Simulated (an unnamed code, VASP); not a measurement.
# Te2Mo: VASP beside the unnamed code, part 2 of 2

One calculation is typed for both programs; each brings its own data sets. How far apart do they land? The cell is taken from a series of runs on this material, whose earlier steps may have relaxed, scaled, displaced or heated it; both programs get it as it stands.

VASP 6.6.1 and the unnamed code.

So far: Set-up; VASP: zone-centre phonons, PBEsol.

### Step 3. The unnamed code: zone-centre phonons, PBEsol

Level of this step: the unnamed code beside VASP: Kohn-Sham DFT, plane waves, PBEsol (unnamed code).

The unnamed code runs on its PAW soft_1 files.

The same cell, functional and mesh now go to the unnamed code, which takes its cutoff from its data sets.

input.yaml reads:

```yaml
crystal:
  lattice:
    - [3.4211565655, 0.0, 0.0]
    - [-1.7105782828, 3.0232739756, 0.0]
    - [0.0, 0.0, 31.0]
  atoms:
    - { symbol: Mo, position: [0.3344143741, 0.6688287483, 0.3225806452] }
    - { symbol: Te, position: [0.6661261463, 0.3322522926, 0.3811939711] }
    - { symbol: Te, position: [0.6661261463, 0.3322522926, 0.2639673192] }
  periodic: [true, true, false]
kpoints:
  mp_grid: { grid: [9, 9, 1] }
hamiltonian:
  xc: pbesol
  pseudopotentials: { kind: paw, paw: { folder: soft_1 }, xc_functional: pbe }
scf:
  occupations: { method: fixed }
output:
  eigenvalues: true
phonons:
  method: dfpt
```

On the command line:

```bash
$ dft run input.yaml --threads 4 --pin off --max-ram 16384MiB --backend cpu --events-out ev --progress --plain --runs-dir out
```

Numbers of over 12 decimals in the logs are rounded to 6 here.

The log of the run:

```text
Warning: crystal.symmetry: narrowed to the stabiliser of the run's FFT grids — unitary ops 4 → 2. A phonons.method: dfpt run fills in the rows of the dynamical matrix that it does not solve by its symmetry operations, which is exact only for operations that map its FFT grids onto themselves: filled in by any other, the frequencies could depend on the order in which like atoms are typed, or, by more than the grids' own error, on where the crystal sits among the grids' points. Excluded: 2 operations. The run can therefore solve more perturbations, solve them on more k-points, or both, and cost more. [rest of the remark cut]
Engine: dft, aarch64-unknown-linux-gnu
Pseudopotentials: kind: paw
Pseudopotential: Mo, paw, valence charge 14, recommended cutoff 420 eV (normal), soft_1/Mo.paw
Pseudopotential: Te, paw, valence charge 16, recommended cutoff 420 eV (normal), soft_1/Te.paw
Functional definition: PBEsol
  exchange = pbesol_x
  correlation = pbesol_c
Crystal: 3 atoms, lattice volume = 320.636 Å³
Basis set: ecut = 420 eV, 6217 PW (Γ), exchange–correlation on 48×48×432 points (8 copies of the dense FFT grid, shifted against one another)
Bands: 28, of which v1, the nominal top of the filled ones, is band 23 counted from 1 (22 counted from 0)
Symmetry: 4 space group operations
k-points: 25 of 81 (irreducible under 2 space group operations, time reversal used)
Non-local potential: Mo, projectors of the file, l = 0: 3, l = 1: 2, l = 2: 2, l = 3: 1
Non-local potential: Te, projectors of the file, l = 0: 2, l = 1: 2, l = 2: 2, l = 3: 1
PAW form: soft (Blöchl's): semilocal exchange-correlation on the pseudo side does not see the compensation charge
PAW frozen core: Mo, regenerated for the run's functional, and the local potential with it (the file was generated under x = pbe(κ = 0.804, μ = 0.219515), c = pbe(β = 0.066725))
PAW frozen core: Te, regenerated for the run's functional, and the local potential with it (the file was generated under x = pbe(κ = 0.804, μ = 0.219515), c = pbe(β = 0.066725))
PAW one-centre angular grid: Mo, 590 points (default); XC on 64 Gauss nodes
PAW one-centre angular grid: Te, 590 points (default); XC on 64 Gauss nodes
Initial density: superposition of atomic densities (neutral atoms: chi_scale 0, normalization atom)
Initial wavefunctions: pseudopotential atomic-orbital guess
Functional: x = pbesol(κ = 0.804, μ = 0.123457), c = pbesol(β = 0.046)
SCF iter   1: F=—  HF=-18702.214795 eV  |F-HF|=—  |Δ(HF+E_count)|=         —  Δρ=2.37e-2  dr2=2.46e0  ethr=3.10e-3  ⟨swp⟩=7.3  Hψ=3500  notcnv=0  defer=68
preconditioner: auto → Resta (q_TF=auto, 1.974 Å⁻¹)  ε∞=2.2  [insulator: Δε(μ)=1.352 eV  Ē_g=7.872 eV  n_scr=18 (ndim 8)  ℏωp=8.8 eV  f_vac=0.743  ε∞_Penn≈2.2  vacuum switching on, ρ_ref=4.5e-3 e/Å³]
SCF iter   2: F=—  HF=-18701.666008 eV  |F-HF|=—  |Δ(HF+E_count)|=   5.49e-1  Δρ=1.16e-2  dr2=1.61e0  ethr=3.10e-3  ⟨swp⟩=4.0  Hψ=1612  notcnv=0  defer=68
SCF iter   3: F=—  HF=-18701.570265 eV  |F-HF|=—  |Δ(HF+E_count)|=   9.57e-2  Δρ=1.04e-2  dr2=8.18e-1  ethr=3.10e-3  ⟨swp⟩=3.7  Hψ=1044  notcnv=0  defer=71
SCF iter   4: F=—  HF=-18701.476439 eV  |F-HF|=—  |Δ(HF+E_count)|=   9.38e-2  Δρ=4.37e-3  dr2=1.02e-1  ethr=1.78e-3  ⟨swp⟩=2.0  Hψ=986  notcnv=0  defer=69
SCF iter   5: F=—  HF=-18701.474742 eV  |F-HF|=—  |Δ(HF+E_count)|=   1.70e-3  Δρ=1.66e-3  dr2=1.42e-2  ethr=2.21e-4  ⟨swp⟩=3.6  Hψ=1463  notcnv=0  defer=75
SCF iter   6: F=—  HF=-18701.473019 eV  |F-HF|=—  |Δ(HF+E_count)|=   1.72e-3  Δρ=7.88e-4  dr2=3.36e-3  ethr=3.08e-5  ⟨swp⟩=3.0  Hψ=1068  notcnv=0  defer=75
SCF iter   7: F=—  HF=-18701.472587 eV  |F-HF|=—  |Δ(HF+E_count)|=   4.32e-4  Δρ=3.42e-4  dr2=5.63e-4  ethr=7.31e-6  ⟨swp⟩=2.8  Hψ=971  notcnv=0  defer=75
SCF iter   8: F=—  HF=-18701.472480 eV  |F-HF|=—  |Δ(HF+E_count)|=   1.06e-4  Δρ=2.71e-5  dr2=2.84e-6  ethr=1.22e-6  ⟨swp⟩=3.1  Hψ=1152  notcnv=0  defer=75
SCF iter   9: F=—  HF=-18701.472566 eV  |F-HF|=—  |Δ(HF+E_count)|=   8.53e-5  Δρ=4.96e-6  dr2=7.23e-8  ethr=6.17e-9  ⟨swp⟩=4.5  Hψ=1810  notcnv=0  defer=71
SCF iter  10: F=—  HF=-18701.472566 eV  |F-HF|=—  |Δ(HF+E_count)|=   1.36e-8  Δρ=3.81e-6  dr2=5.86e-8  ethr=1.57e-10  ⟨swp⟩=3.8  Hψ=1675  notcnv=0  defer=71
SCF iter  11: F=—  HF=-18701.472566 eV  |F-HF|=—  |Δ(HF+E_count)|=   1.61e-8  Δρ=9.24e-7  dr2=3.24e-9  ethr=1.27e-10  ⟨swp⟩=2.9  Hψ=1390  notcnv=0  defer=71
SCF iter  12: F=—  HF=-18701.472566 eV  |F-HF|=—  |Δ(HF+E_count)|=  3.42e-10  Δρ=2.29e-7  dr2=2.53e-10  ethr=7.04e-12  ⟨swp⟩=3.6  Hψ=1597  notcnv=0  defer=71
SCF iter  13: F=—  HF=-18701.472566 eV  |F-HF|=—  |Δ(HF+E_count)|=  2.18e-11  Δρ=8.13e-8  dr2=1.14e-10  ethr=1.00e-12  ⟨swp⟩=29.1  Hψ=7631  notcnv=0
SCF iter  14: F=-18701.472566 eV  HF=-18701.472566 eV  |F-HF|=2.18e-11  |Δ(HF+E_count)|=  4.37e-11  Δρ=1.68e-8  dr2=1.09e-12  ethr=1.00e-12  ⟨swp⟩=9.2  Hψ=3736  notcnv=0
SCF 1 converged in 14 iterations: F = -18701.472566 eV  dr2 = 1.09e-12
  greatest PAW one-centre occupation: 0.998 electrons in one spin orbital (limit 2), on the Mo atom at site 0 (counted from 0), in its partial waves of l = 0
DFPT response loops at Γ: preconditioner auto → none (the input reference at scf.mixing.eps_inf says where Resta's filter doesn't serve); β = 0.50; Broyden in place of MSR1
SCF converged after 14 iterations
Free energy (F): -18701.472566 eV
Harris-Foulkes:  -18701.472566 eV  (|F-HF|=2.18e-11)
Internal energy: -18701.472566 eV  (E = F + TS)
E sigma→0 (E₀):  -18701.472566 eV
Fermi energy:    -4.883119 eV
--- Per-component energies (eV) ---
  E_band       = -1361.170203
  E_kinetic    = 770.378234
  E_local      = -113235.605986  (includes V_loc(G=0)·N_el)
  E_nonlocal   = 289.455784
  E_hartree    = 56097.629534
  E_xc         = -418.990732
  E_vxc        = -424.020201  (∫ρ·V_xc dr)
  E_paw        = -12343.620707  (= ΣΔE_a)
  E_vpaw       = -956.637220  (= ΣTr[D̂ρ^β])
  E_aug_tail   = 0.000223  (compensation charges beyond the density's cutoff)
  E_ewald      = 50138.322161
  E_core_change = 0.958922  (= ΣΔE_core)
  E_smearing   = -0.000000  (= −TS)
  E_closure    = 0.000000  (closes the sum)
  Σ components = -18701.472566   (vs F -18701.472566, Δ=0.00e0)
--- Band table (eV; the first three rows and the last of 25) ---
  k-point 0: bands = [... 19 lower, -6.3640, -5.7190, -5.5859, -5.5670, -1.5739 (-1.5739°), -1.4233 (-1.4233°), -1.3226 (-1.3226°), -1.1016, ... 1 higher]
  k-point 1: bands = [... 19 lower, -6.2115, -5.8038, -5.6729, -5.5701, -2.2981, -2.2218, -1.4808 (-1.4808°), -1.2998, ... 1 higher]
  k-point 2: bands = [... 19 lower, -6.2780, -6.0333, -5.7978, -5.7455, -3.3292, -2.6059, -2.2270, -1.0891, ... 1 higher]
  k-point 24: bands = [... 19 lower, -7.8406, -7.1490, -6.1243, -5.3067, -3.5764, -2.8517, -2.8033, -1.1800, ... 1 higher]
  ° read free of the cell's end (the report's vacuum.weakly_bound_levels)
--- Phonons (Γ-DFPT): 9 representative perturbations + reference, on 25 of 81 k-points (Σ response iterations 37) ---
  ASR residual: 7.098e-5 → 0.000e0 eV/Å²; symmetrization residual: 4.477e-5 eV/Å²
  The last average, over the group as it would stand without the narrowing to the FFT grids, took up to 1.731e-5 eV/Å² of the zone centre's force constants
  ASR residual per site (eV/Å²): 7.10e-5 4.35e-5 4.67e-5
  Γ frequencies (cm⁻¹): 0.00 0.00 0.00 118.22 118.68 173.42 238.22 240.17 296.27
  non-analytic LO–TO correction: not included (Born effective charges unavailable; polar crystals: no LO–TO splitting at Γ)
```

The job ended after 70 s (4 threads of Arm Neoverse V1, shared host; peak memory 1.2 GiB).

### Step 4. Side by side

Known differences besides the potentials themselves: fixed occupations in the unnamed code, narrow Gaussian smearing in VASP; the unnamed code cuts the interaction across the vacuum, VASP repeats the sheet with a dipole correction (LDIPOL); the data sets hold 46 valence electrons in the unnamed code (on its PAW soft_1 files) and 26 in VASP; the cutoff is 420 eV in the unnamed code and 500 eV in VASP; the unnamed code makes its cores anew for this functional, VASP keeps those of its PBE data sets. Total energies have different zeros and are not compared.

The two programs side by side:

```
                              quantity  unnamed   VASP  difference
frequency 1 of the sorted lists (cm⁻¹)     0.0  -112.0      +112.0
```

That frequency is where the two lists differ most. Here are all the zone-centre modes by rising frequency (cm⁻¹; imaginary ones negative). Three are rigid translations and should lie at zero:

```
program                                                       modes
 unnamed    0.0, 0.0, 0.0, 118.2, 118.7, 173.4, 238.2, 240.2, 296.3
   VASP  -112.0, 0.0, 0.0, 118.3, 118.7, 174.0, 238.2, 240.2, 391.3
```

Not compared: the zone-centre modes one by one (VASP has an acoustic mode far from zero). Where the cell holds vacuum, a pressure given here is an average over it and none of the material.

### Step 5. Summary of results

```yaml
difference_in_frequency_1_of_the_sorted_lists_zone_centre_phonons_pbesol: 112 cm⁻¹
```

What this shows: The difference in frequency 1 of the sorted lists is 112 cm⁻¹ (zone-centre phonons, PBEsol). The data sets hold unlike numbers of valence electrons (46 in the unnamed code and 26 in VASP), so part of the differences may come from the potentials. What causes the difference of the zone-centre phonons, PBEsol pair stays open here. Such differences can come from data sets, numerical settings and the points named under the comparisons, not from the functional's error against experiment.

### A fault in the set-up: the dipole correction in a response run

The run discussed here is shown in an earlier part, not in this one.

The input of VASP's phonon run of Te2Mo at PBEsol combines linear response (IBRION = 8) with the dipole correction (LDIPOL). VASP doesn't warn of that, but in this version the combination can spoil the modes that move atoms along the normal. The modes show it: a free slab can be moved in any direction at no cost, so three of them must be zero, yet only two lie within 10 cm⁻¹ of zero.

The rerun leaves the dipole correction out. Changes to INCAR:

```diff
-LDIPOL = .TRUE.
-IDIPOL = 3
-DIPOL = 0.5 0.5 0.323
-LVHAR = .TRUE.
-KPAR = 2
+KPAR = 8
```

KPAR shares the k points among the ranks. The runs side by side:

| run | LDIPOL |
| --- | --- |
| first run | on |
| rerun | off |
| finite displacements | on |

The modes in cm⁻¹, with imaginary ones negative and each column sorted, so that a row need not be the same vibration throughout:

| no. | first run | rerun | finite displacements | unnamed code, unchanged |
| --- | --- | --- | --- | --- |
| 1 | -112.0 | 0.0 | 0.0 | 0.0 |
| 2 | 0.0 | 0.0 | 0.0 | 0.0 |
| 3 | 0.0 | 0.0 | 0.0 | 0.0 |
| 4 | 118.3 | 118.3 | 118.2 | 118.2 |
| 5 | 118.7 | 118.7 | 118.7 | 118.7 |
| 6 | 174.0 | 174.0 | 174.1 | 173.4 |
| 7 | 238.2 | 238.2 | 238.2 | 238.2 |
| 8 | 240.2 | 240.2 | 240.2 | 240.2 |
| 9 | 391.3 | 297.2 | 297.3 | 296.3 |

Finite displacements (IBRION = 6) are an independent check, and do work with the dipole correction. Row by row, the rerun and that check differ by at most 0.2 cm⁻¹. Differences are taken before rounding. The first run was on 2 MPI ranks of Intel Xeon Platinum 8259CL at 2.50GHz (Skylake/Cascade Lake), shared host. The new runs used another build of VASP 6.6.1, on 8 MPI ranks of AMD EPYC (Zen 3) in a virtual machine, shared host.

Row by row, the first run and the rerun differ most at no. 1 (-112.0 against 0.0 cm⁻¹) and no. 9 (391.3 against 297.2 cm⁻¹). Row by row, the rerun and the unnamed code differ by at most 0.9 cm⁻¹. The new values replace the first ones. The other numbers above are still those of the first settings.

[Lines on the potential files, build, host, timing and source positions are cut from VASP's logs without a mark.]

[Logs are printed without paths, hosts, clocks, repeated set-up lines and the standing remarks that a program may print on its own settings, such as how far it seeks lower states.]

[Hosts, paths, dates, database ids (printed as entryN), source tags and the programs' standing remarks are cut or masked in the printed files.]

[VASP runs that did not converge can be left out without a line of their own.]
